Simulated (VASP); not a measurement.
Crystal: Cr2Cd.

```
Cr Cd
1.0
     0.00000    2.85021    2.85021
     2.85021    0.00000    2.85021
     2.85021    2.85021    0.00000
Cr Cd
2 1
Direct
  0.25000 0.25000 0.25000
  0.75000 0.75000 0.75000
  0.00000 0.00000 0.00000
```

| Item | Value |
| --- | --- |
| Program | VASP 6.6.1 |
| Task | relaxation of cell and atoms |
| Functional | PBE |
| Potentials or basis | VASP PAW PBE potentials, release 64 (Cr_pv, Cd) |
| Cutoff | 600 eV |
| k mesh | 6 × 6 × 6 |
| Occupations | gaussian, width 0.1 eV |
| Spin | collinear spin, ferromagnetic start |
| Starting moments | [1.33, 1.33, 0.0] μB |

At the start: pressure 24.5 GPa; volume 15.44 Å³/atom.

Task: Where does the relaxation end?

Result: Over 5 steps the energy falls by 671.9 meV/atom and the volume is 22.86 Å³/atom (+48.1 %); space group Fm-3m (No. 225, to 0.1 Å) before and after; moment 8.87 μB per cell.

The path:
```tsv
step	energy change (eV)	largest force (eV/Å)	pressure (GPa)	volume (Å³)
1	0.0000	0.0000	24.47	46.31
2	-1.9629	0.0000	4.03	63.97
3	-2.0023	0.0000	1.90	66.12
4	-2.0064	0.0000	-1.41	70.55
5	-2.0158	0.0000	-0.07	68.57
```

Final structure:
```xyz
3
Lattice="0.0000 3.2486 3.2486 3.2486 0.0000 3.2486 3.2486 3.2486 0.0000" Properties=species:S:1:pos:R:3 pbc="T T T"
Cr    1.6243    1.6243    1.6243
Cr    4.8729    4.8729    4.8729
Cd    0.0000    0.0000    0.0000
```

Caveat: the volume moved by over 15 % at a fixed basis, so the end points are rough; the highest band isn't always empty, so the run may have too few bands.

The PBE cell relaxation behind this (3 atoms in its input) took 2.5 min on one MPI rank of Intel Xeon Platinum 8259CL (Skylake/Cascade Lake). Launch command: `mpirun -np 1 vasp_std > vasp.out`. The host was shared with other jobs.

Follow-up:

The output of the VASP run above holds a warning:

```
Your highest band is occupied at some k-points! Unless you are
performing a calculation for an insulator or semiconductor, without
unoccupied bands, you have included TOO FEW BANDS!! Please increase
the parameter NBANDS in file INCAR to ensure that the highest band
is unoccupied at all k-points. It is always recommended to include
a few unoccupied bands to accelerate the convergence of
molecular-dynamics runs (even for insulators or semiconductors),
since the presence of unoccupied bands improves wavefunction
prediction and helps to suppress 'band-crossings'.
```

With 23 bands the highest one wasn't always empty. A run without an empty band can't tell whether further states should be occupied, and if they should, its results are off.

The run was repeated with this line in the INCAR, and nothing else changed:

```
NBANDS = 33
```

The warning no longer appears.

|  | first run | second run |
| --- | --- | --- |
| relaxed volume per atom (Å³) | 22.86 | 22.87 |
| size of the cell's net moment (μB) | 8.87 | 8.88 |

Here the values hardly move, which could only be known by checking.

Both runs used VASP 6.6.1, the later one in a build with local bug fixes. The second took 151 s on one core of an Intel Xeon 6975P-C, on a shared host.
